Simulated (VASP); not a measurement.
# InGaP2 (R3m) in VASP: notebook, part 2 of 3

VASP 6.6.1.

## Step 3: EvGW0 quasiparticle levels, PBEsol

File POSCAR:

```
InGaP2
1.0
    2.0273717651      1.1705036343      6.6343427726
   -2.0273717651      1.1705036343      6.6343427726
    0.0000000000     -2.3410072687      6.6343427726
In Ga P
1 1 2
Direct
    0.4997530000      0.4997530000      0.4997530000
    0.9997810000      0.9997810000      0.9997810000
    0.3700420000      0.3700420000      0.3700420000
    0.8804250000      0.8804250000      0.8804250000
```

File INCAR.step1:

```
SYSTEM = InGaP2
ALGO = Fast
EDIFF = 1E-8
ENCUT = 500
GGA = PS
ISMEAR = 0
KPAR = 4
LASPH = .True.
LCHARG = .False.
LREAL = .False.
LWAVE = .True.
NELM = 80
PREC = Accurate
SIGMA = 0.01
```

File INCAR.step2:

```
SYSTEM = InGaP2
ALGO = Exact
EDIFF = 1E-8
ENCUT = 500
GGA = PS
ISMEAR = 0
ISTART = 1
KPAR = 4
LASPH = .True.
LCHARG = .False.
LOPTICS = .True.
LREAL = .False.
LWAVE = .True.
NBANDS = 300
NELM = 1
PREC = Accurate
SIGMA = 0.01
```

File INCAR.step3:

```
SYSTEM = InGaP2
ALGO = EVGW0
EDIFF = 1E-8
ENCUT = 500
ENCUTGW = 120
GGA = PS
ISMEAR = 0
ISTART = 1
KPAR = 4
LASPH = .True.
LCHARG = .False.
LREAL = .False.
LWAVE = .False.
NBANDS = 300
NBANDSGW = 26
NELMGW = 4
NOMEGA = 50
PREC = Accurate
PRECFOCK = Fast
SIGMA = 0.01
```

File KPOINTS:

```
k-points
0
Gamma
  4 4 4
  0 0 0
```

Potentials or basis: VASP PAW PBE potentials, release 64 (In_d_GW, Ga_d_GW, P_GW).

Command:

```
$ cat potpaw_PBE.64/In_d_GW/POTCAR potpaw_PBE.64/Ga_d_GW/POTCAR potpaw_PBE.64/P_GW/POTCAR > POTCAR
$ cp INCAR.step1 INCAR
$ mpirun -np 4 vasp_std > vasp.out
$ cp INCAR.step2 INCAR
$ mpirun -np 4 vasp_std > vasp.out
$ cp INCAR.step3 INCAR
$ mpirun -np 4 vasp_std > vasp.out
```

OUTCAR:

```text
SYSTEM = InGaP2
   EDIFF = 1E-8
   ENCUT = 500
   ENCUTGW = 120
   GGA = PS
   ISMEAR = 0
   ISTART = 1
   LASPH = .True.
   LREAL = .False.
   NELMGW = 4
   PREC = Accurate
   PRECFOCK = Fast

 ion  position               nearest neighbor table
   1  0.500  0.500  0.500-   4 2.52   4 2.52   4 2.52   3 2.58
   2  1.000  1.000  1.000-   4 2.38   3 2.45   3 2.45   3 2.45
   3  0.370  0.370  0.370-   2 2.45   2 2.45   2 2.45   1 2.58
   4  0.880  0.880  0.880-   2 2.38   1 2.52   1 2.52   1 2.52

  LATTYP: Found a trigonal (rhomboedric) cell.
 ALAT       =     7.0352554365
 COS(alpha) =     0.8339124639

  Lattice vectors:

 A1 = (   2.0273717651,   1.1705036343,   6.6343427726)
 A2 = (  -2.0273717651,   1.1705036343,   6.6343427726)
 A3 = (   0.0000000000,  -2.3410072687,   6.6343427726)

Analysis of symmetry for initial positions (statically):
=====================================================================
 Subroutine PRICEL returns:
 Original cell was already a primitive cell.

 Routine SETGRP: Setting up the symmetry group for a
 trigonal (rhombohedral) supercell.

 Subroutine GETGRP returns: Found  6 space group operations
 (whereof  6 operations were pure point group operations)
 out of a pool of 12 trial point group operations.

The static configuration has the point symmetry C_3v.

Analysis of symmetry for dynamics (positions and initial velocities):
=====================================================================
 Subroutine PRICEL returns:
 Original cell was already a primitive cell.

 Routine SETGRP: Setting up the symmetry group for a
 trigonal (rhombohedral) supercell.

 Subroutine GETGRP returns: Found  6 space group operations
 (whereof  6 operations were pure point group operations)
 out of a pool of 12 trial point group operations.

The dynamic configuration has the point symmetry C_3v.

 Subroutine INISYM returns: Found  6 space group operations
 (whereof  6 operations are pure point group operations),
 and found     1 'primitive' translations

----------------------------------------------------------------------------------------

                                     Primitive cell

  volume of cell :      94.4616

  direct lattice vectors                    reciprocal lattice vectors
     2.027371765  1.170503634  6.634342773     0.246624723  0.142388850  0.050243610
    -2.027371765  1.170503634  6.634342773    -0.246624723  0.142388850  0.050243610
     0.000000000 -2.341007269  6.634342773     0.000000000 -0.284777700  0.050243610

  length of vectors
     7.035255436  7.035255436  7.035255436     0.289176000  0.289176000  0.289176000

  position of ions in fractional coordinates (direct lattice)
     0.499753000  0.499753000  0.499753000
     0.999781000  0.999781000  0.999781000
     0.370042000  0.370042000  0.370042000
     0.880425000  0.880425000  0.880425000

  ion indices of the primitive-cell ions
   primitive index   ion index
                 1           1
                 2           2
                 3           3
                 4           4

----------------------------------------------------------------------------------------

 KPOINTS: k-points

Automatic generation of k-mesh.
 Grid dimensions read from file:
 generate k-points for:    4    4    4

 Generating k-lattice:

  Cartesian coordinates                     Fractional coordinates (reciprocal lattice)
     0.061656181  0.035597213  0.012560903     0.250000000  0.000000000  0.000000000
    -0.061656181  0.035597213  0.012560903     0.000000000  0.250000000  0.000000000
     0.000000000 -0.071194425  0.012560903     0.000000000  0.000000000  0.250000000

  Length of vectors
     0.072294000  0.072294000  0.072294000

  Shift w.r.t. Gamma in fractional coordinates (k-lattice)
     0.000000000  0.000000000  0.000000000

 Subroutine IBZKPT returns following result:
 ===========================================

 Found     13 irreducible k-points:

 Following reciprocal coordinates:
            Coordinates               Weight
  0.000000  0.000000  0.000000      1.000000
  0.250000  0.000000  0.000000      6.000000
  0.500000  0.000000  0.000000      3.000000
  0.250000  0.250000  0.000000      6.000000
  0.500000  0.250000  0.000000     12.000000
 -0.250000  0.250000  0.000000      6.000000
  0.500000  0.500000  0.000000      3.000000
  0.250000  0.250000  0.250000      2.000000
  0.500000  0.250000  0.250000      6.000000
 -0.250000  0.250000  0.250000      6.000000
  0.500000  0.500000  0.250000      6.000000
 -0.250000  0.500000  0.250000      6.000000
  0.500000  0.500000  0.500000      1.000000
   k-points           NKPTS =     13   k-points in BZ     NKDIM =     64   number of bands    NBANDS=    300
   number of dos      NEDOS =    301   number of ions     NIONS =      4
   total plane-waves  NPLWV = 157464
   dimension x,y,z NGX =    54 NGY =   54 NGZ =   54
   dimension x,y,z NGXF=   108 NGYF=  108 NGZF=  108
   ions per type =               1   1   2
   NGX,Y,Z   is equivalent  to a cutoff of  12.76, 12.76, 12.76 a.u.
   NGXF,Y,Z  is equivalent  to a cutoff of  25.52, 25.52, 25.52 a.u.
 SYSTEM =  InGaP2
   PREC   = accura    normal or accurate (medium, high low for compatibility)
   ISTART =      1    job   : 0-new  1-cont  2-samecut
   ICHARG =      0    charge: 1-file 2-atom 10-const
   ISPIN  =      1    spin polarized calculation?
   LNONCOLLINEAR =      F non collinear calculations
   LSORBIT =      F    spin-orbit coupling
   LASPH  =      T    aspherical Exc in radial PAW
   ENCUT  =  500.0 eV  36.75 Ry    6.06 a.u.  12.83 12.83 12.83*2*pi/ulx,y,z
   NELM   =     60;   NELMIN=  2; NELMDL=  0     # of ELM steps
   EDIFF  = 0.1E-07   stopping-criterion for ELM
   LREAL  =      F    real-space projection
   EDIFFG = 0.1E-06   stopping-criterion for IOM
   NSW    =      0    number of steps for IOM
   IBRION =     -1    ionic relax: 0-MD 1-quasi-New 2-CG
   NFREE  =      0    steps in history (QN), initial steepest desc. (CG)
   ISIF   =      0    stress and relaxation
   ISYM   =      3    0-nonsym 1-usesym 2-fastsym
   POTIM  = 0.5000    time-step for ionic-motion
   TEBEG  =    0.0;   TEEND  =   0.0 temperature during run
   PSTRESS=    0.0 pullay stress
   NELECT =      36.0000    total number of electrons
   NUPDOWN=      -1.0000    fix difference up-down
   EMIN   =  10.00;   EMAX   =-10.00  energy-range for DOS
   EFERMI =   0.00;   METHOD = LEGACY
   ISMEAR =     0;   SIGMA  =   0.01  broadening in eV -4-tet -1-fermi 0-gaus
   EFERMI_NEDOS =   21; number of points for ismear=-14 and -15
   IALGO  =     38    algorithm
   IMIX   =      4    mixing-type and parameters
     AMIX     =   0.40;   BMIX     =  1.00
     AMIX_MAG =   1.60;   BMIX_MAG =  1.00
  volume/ion in A,a.u.               =      23.62       159.36
  Fermi-wavevector in a.u.,A,eV,Ry     =   1.186927  2.242966 19.167819  1.408795
  Thomas-Fermi vector in A             =   2.323089
   LORBIT       =      0    0 simple, 1 ext, 2 COOP (PROOUT), +10 PAW based schemes
   GGA     = PS    functional components
   LHFCALC =     T    Hartree Fock is set to
   PRECFOCK=fast      Normal, Fast or Accurate (Low or Medium for compatibility)
   ENCUT4O =  -1.0   cutoff for four orbital integrals eV
   NKREDX  =     1    reduce k-point grid by
   NKREDY  =     1    reduce k-point grid by
   NKREDZ  =     1    reduce k-point grid by
   AEXX    =    1.0000 exact exchange contribution
   HFSCREEN=    0.0000 screening length (either q_TF or 0.3 A-1)
   HFSCREENC=   0.0000 screening length for correlation (either q_TF or 0.3 A-1)
   ENCUTFOCK=  -1.0 apply spherical cutoff to Coloumb kernel
   IVDW    =     0    specifies the selected vdW correction
   LEPSILON=     F    determine dielectric tensor
   LRPA    =     F    only Hartree local field effects (RPA)
   LRPAFORCE           =     F    calculate RPA forces
   ENCUTGW             = 120.0    cutoff for response function in eV
   ENCUTGWSOFT         =  96.0    soft cutoff for Coulomb kernel in GW response function in eV
   ENCUTLF             =  -1.0    cutoff for local field effects
   NELMGW              =     4    number of iterations in solving QP/BSE equation
   NELMHF              =     1    number of iterations in the inner HF iteration
   NKREDLFX            =     1    NKREDLFY  =   1   NKREDLFZ  =   1
 non-spin polarized calculation
 Gauss-broadening in eV      SIGMA  =   0.01
  energy-cutoff  :      500.00
  volume of cell :       94.46
 maximum number of plane-waves:      2437
 NGX is ok and might be reduce to    54
  NGX = 28; NGY = 28; NGZ = 28
   NGX = 25   NGY = 25   NGZ = 25
 maximum number of plane-waves:       300
 NGX is ok and might be reduce to    28

 QP shifts <psi_nk| G(iteration)W_0 |psi_nk>: iteration 1
 for sc-GW calculations column KS-energies equals QP-energies in previous step
 and V_xc(KS)=  KS-energies - (<T + V_ion + V_H > + <T+V_H+V_ion>^1  + <V_x>^1)

 k-point   1 :       0.0000    0.0000    0.0000
  band No.  KS-energies  QP-energies   sigma(KS)   V_xc(KS)     V^pw_x(r,r')   Z            occupation Imag(sigma)

      1     -10.9511     -13.3453     -25.1152     -21.4952     -34.7425       0.6614       2.0000       0.1641
      2     -10.8891     -13.3539     -25.4011     -21.6947     -35.0645       0.6650       2.0000       0.1425
      3     -10.8891     -13.3539     -25.4011     -21.6947     -35.0645       0.6650       2.0000       0.1425
      4     -10.8328     -13.3090     -25.4837     -21.7633     -35.1222       0.6656       2.0000       0.1157
      5     -10.8328     -13.3090     -25.4837     -21.7633     -35.1222       0.6656       2.0000       0.1157
      6     -10.4570     -12.5840     -19.5367     -16.4873     -25.2188       0.6975       2.0000       0.2351
[... 18 lines left out ...]
     25       8.4637       8.6525      -9.7339      -9.9843      -5.1633       0.7539       0.0000      -0.0867
     26      11.0979      11.1296      -8.8050      -8.8481      -3.3714       0.7347       0.0000      -0.2373
[... 1510 lines left out ...]
      1     -14.3945     -14.4792     -25.1087      10.5864     -34.8114       0.6634       2.0000       0.1867
      2     -14.4217     -14.5078     -25.3672      10.8160     -35.0801       0.6650       2.0000       0.1468
      3     -14.4217     -14.5078     -25.3672      10.8160     -35.0801       0.6650       2.0000       0.1468
      4     -14.3959     -14.4843     -25.4689      10.9403     -35.1370       0.6664       2.0000       0.0926
      5     -14.3959     -14.4843     -25.4689      10.9403     -35.1370       0.6664       2.0000       0.0926
      6     -13.3525     -13.4027     -19.3737       5.9495     -25.1030       0.6993       2.0000       0.1586
[... 18 lines left out ...]
     25       8.9707       8.9695     -10.1491      19.1182      -5.4410       0.7502       0.0000      -0.0826
     26      10.1666      10.1661     -10.4660      20.6319      -5.2943       0.7339       0.0000      -0.1613
```

Wall time 1.5 h (4 MPI ranks of Intel Xeon Platinum 8488C (Sapphire Rapids), shared host); peak memory 1.9 GiB.

What came out:

* Band gap on the k mesh, mean-field level: 0.47 eV, direct
* Quasiparticle gap: 1.31 eV
* Least direct quasiparticle gap: 1.31 eV

Quasiparticle gap after each update of the energies (eV): 1.19, 1.29, 1.31, 1.31

Caveat: the k mesh is coarse (spacing up to 0.45 Å⁻¹), so the values aren't converged; the cutoff is under 1.25 times the usual one of these potentials, so pressure, stress and relaxed cells hold a basis-set (Pulay) error; screening cutoff and mesh are small and nothing is extrapolated, so the quasiparticle values aren't converged; the PAW data sets were made with another functional, which shifts forces and pressure a little; spin-orbit coupling is left out, which moves the levels of the heavy elements. A k mesh can miss the band edges.

## Step 4: Equation of state, LDA, 21.28 Å³/atom (a relaxed cell with its volume scaled by 0.96)

File INCAR:

```
SYSTEM = InGaP2
ALGO = Normal
EDIFF = 1E-7
ENCUT = 520
GGA = CA
ISIF = 2
ISMEAR = 0
KPAR = 2
LASPH = .TRUE.
LCHARG = .FALSE.
LREAL = .FALSE.
LWAVE = .FALSE.
NELM = 100
PREC = Accurate
SIGMA = 0.02
```

File KPOINTS:

```
k-points
0
G
  8 8 8
  0 0 0
```

File POSCAR:

```
InGaP2                                  
1.0
    1.9570153371      1.1298833317      6.4170798695
   -1.9570153371      1.1298833317      6.4170798695
    0.0000000000     -2.2597666634      6.4170798695
  In              Ga              P             
     1     1     2
Direct
     0.4992506586255334    0.4992506586255334    0.4992506586255333
     0.9999948761345546    0.9999948761345546    0.9999948761345546
     0.3701044092649899    0.3701044092649899    0.3701044092649898
     0.8806510559749197    0.8806510559749197    0.8806510559749198
```

Potentials or basis: VASP PAW LDA potentials, release 64 (In_d, Ga_d, P).

Command:

```
$ cat potpaw_LDA.64/In_d/POTCAR potpaw_LDA.64/Ga_d/POTCAR potpaw_LDA.64/P/POTCAR > POTCAR
$ mpirun -np 2 vasp_std > vasp.out
```

Run time: 90 s. Hardware: 2 MPI ranks of Intel Xeon 6975P-C (Granite Rapids), shared host; peak memory 0.37 GiB.

Results (log left out):

```
Free energy            : -19.9410 eV
Pressure               : 3.4 GPa
Largest force          : 0.064 eV/Å
Band gap on the k mesh : 0.90 eV, direct
```

Caveat: spin-orbit coupling is left out, which moves the levels of the heavy elements.

## Step 5: Equation of state, LDA, 21.73 Å³/atom (a relaxed cell with its volume scaled by 0.98)

INCAR is that of step 4.

KPOINTS is that of step 4.

Edit POSCAR of step 4 so:

```diff
@@ -2,5 +2,5 @@
 1.0
-    1.9570153371      1.1298833317      6.4170798695
-   -1.9570153371      1.1298833317      6.4170798695
-    0.0000000000     -2.2597666634      6.4170798695
+    1.9705124211      1.1376758768      6.4613369912
+   -1.9705124211      1.1376758768      6.4613369912
+    0.0000000000     -2.2753517536      6.4613369912
   In              Ga              P
```

Command:

```
$ cat potpaw_LDA.64/In_d/POTCAR potpaw_LDA.64/Ga_d/POTCAR potpaw_LDA.64/P/POTCAR > POTCAR
$ mpirun -np 2 vasp_std > vasp.out
```

Run time: 85 s. Hardware: 2 MPI ranks of Intel Xeon 6975P-C (Granite Rapids), shared host; peak memory 0.38 GiB.

It converged, with:

- Free energy: -19.9690 eV
- Pressure: 1.6 GPa
- Largest force: 0.030 eV/Å
- Band gap on the k mesh: 0.79 eV, direct

Caveat: spin-orbit coupling is left out, which moves the levels of the heavy elements.

## Step 6: Equation of state, LDA, 22.17 Å³/atom

INCAR is that of step 5.

KPOINTS is that of step 5.

Edit POSCAR of step 5 so:

```diff
@@ -2,5 +2,5 @@
 1.0
-    1.9705124211      1.1376758768      6.4613369912
-   -1.9705124211      1.1376758768      6.4613369912
-    0.0000000000     -2.2753517536      6.4613369912
+    1.9838270981      1.1453631091      6.5049959980
+   -1.9838270981      1.1453631091      6.5049959980
+    0.0000000000     -2.2907262183      6.5049959980
   In              Ga              P
```

Potentials or basis: VASP PAW LDA potentials, release 64 (In_d, Ga_d, P).

Command:

```
$ cat potpaw_LDA.64/In_d/POTCAR potpaw_LDA.64/Ga_d/POTCAR potpaw_LDA.64/P/POTCAR > POTCAR
$ mpirun -np 2 vasp_std > vasp.out
```

It took 100 s on 2 MPI ranks of Intel Xeon 6975P-C (Granite Rapids), shared host; peak memory 0.39 GiB.

It converged, with:

```yaml
Free_energy: -19.9774 eV
Pressure: -0.1 GPa
Largest_force: 0.009 eV/Å
Band_gap_on_the_k_mesh: 0.69 eV, direct
```

Caveat: spin-orbit coupling is left out, which moves the levels of the heavy elements.

## Step 7: Equation of state, LDA, 22.61 Å³/atom (a relaxed cell with its volume scaled by 1.02)

INCAR is that of step 6.

KPOINTS is that of step 6.

Edit POSCAR of step 6 so:

```diff
@@ -2,5 +2,5 @@
 1.0
-    1.9838270981      1.1453631091      6.5049959980
-   -1.9838270981      1.1453631091      6.5049959980
-    0.0000000000     -2.2907262183      6.5049959980
+    1.9969654088      1.1529485163      6.5480766971
+   -1.9969654088      1.1529485163      6.5480766971
+    0.0000000000     -2.3058970327      6.5480766971
   In              Ga              P
```

Command:

```
$ cat potpaw_LDA.64/In_d/POTCAR potpaw_LDA.64/Ga_d/POTCAR potpaw_LDA.64/P/POTCAR > POTCAR
$ mpirun -np 2 vasp_std > vasp.out
```

It took 92 s on 2 MPI ranks of Intel Xeon 6975P-C (Granite Rapids), shared host; peak memory 0.39 GiB.

Results (log left out):

```
Free energy            : -19.9684 eV
Pressure               : -1.6 GPa
Largest force          : 0.041 eV/Å
Band gap on the k mesh : 0.58 eV, direct
```

Caveat: spin-orbit coupling is left out, which moves the levels of the heavy elements.

## Step 8: Equation of state, LDA, 23.06 Å³/atom (a relaxed cell with its volume scaled by 1.04)

INCAR is that of step 7.

KPOINTS is that of step 7.

Edit POSCAR of step 7 so:

```diff
@@ -2,5 +2,5 @@
 1.0
-    1.9969654088      1.1529485163      6.5480766971
-   -1.9969654088      1.1529485163      6.5480766971
-    0.0000000000     -2.3058970327      6.5480766971
+    2.0099330800      1.1604354048      6.5905978671
+   -2.0099330800      1.1604354048      6.5905978671
+    0.0000000000     -2.3208708097      6.5905978671
   In              Ga              P
```

Command:

```
$ cat potpaw_LDA.64/In_d/POTCAR potpaw_LDA.64/Ga_d/POTCAR potpaw_LDA.64/P/POTCAR > POTCAR
$ mpirun -np 2 vasp_std > vasp.out
```

It took 93 s on 2 MPI ranks of Intel Xeon 6975P-C (Granite Rapids), shared host; peak memory 0.38 GiB.

The run converged. Its results:

```yaml
Free_energy: -19.9437 eV
Pressure: -2.9 GPa
Largest_force: 0.070 eV/Å
Band_gap_on_the_k_mesh: 0.48 eV, direct
```

Caveat: spin-orbit coupling is left out, which moves the levels of the heavy elements.

## Step 9: Equation of state, LDA

This run uses another cell than the first one, of 22.17 Å³/atom, 0.939 times its volume.

Potentials or basis: VASP PAW LDA potentials, release 64 (In_d, Ga_d, P).

No new run: the results of the series are fitted here.

What came out:

* Equilibrium volume: 22.15 Å³/atom
* Bulk modulus at fixed shape and positions: 79 GPa
* Pressure derivative of the bulk modulus: 4.6 (rough: it moves with the points fitted)

Energy against volume, from the lowest point:
```tsv
volume (Å³/atom)	energy (meV/atom)
21.284	9.09
21.728	2.10
22.171	0.00
22.614	2.26
23.058	8.43
```

Caveat: the cell was scaled at fixed shape and fractional positions, which overstates the stiffness of a crystal with free parameters, most of all of layers and chains.

(Part 2 of 3 ends here.)

A second look at the settings:

The output of one of the VASP runs behind these results (step 3: InGaP2, PBEsol, 4×4×4 mesh) holds a warning:

```
Automatic setting of frequency mesh for GW failed. Frequency mesh
properly not suitable for determining QP energies. Consider
increasing number of kpoints.
```

The frequency grid, with NOMEGA = 50 and OMEGAMAX left to VASP, is too coarse for a Kohn–Sham gap of 0.47 eV. The warning speaks of k-points, but it appears when OMEGAMAX/NOMEGA is more than about half the Kohn–Sham gap, and a denser frequency grid ends it on the same k mesh.

So the calculation was run again with these lines in the INCAR, all else as before:

```
NOMEGA = 144
OMEGAMAX = 30
```

The warning no longer appears. A third run, with NOMEGA = 240, tests whether that is enough.

|  | first run | second run | third run |
| --- | --- | --- | --- |
| quasiparticle gap (eV) | 1.31 | 1.30 | 1.28 |

Here the coarse grid did little harm: the three gaps lie within 0.03 eV. That could only be known by checking. The k mesh, the bands and the response cutoff are unchanged, so this says nothing about their convergence.

All runs used VASP 6.6.1, the later ones in a build with local bug fixes that don't change this comparison. The second took 3.8 h on one core of an Intel Xeon 6975P-C, on a shared host.
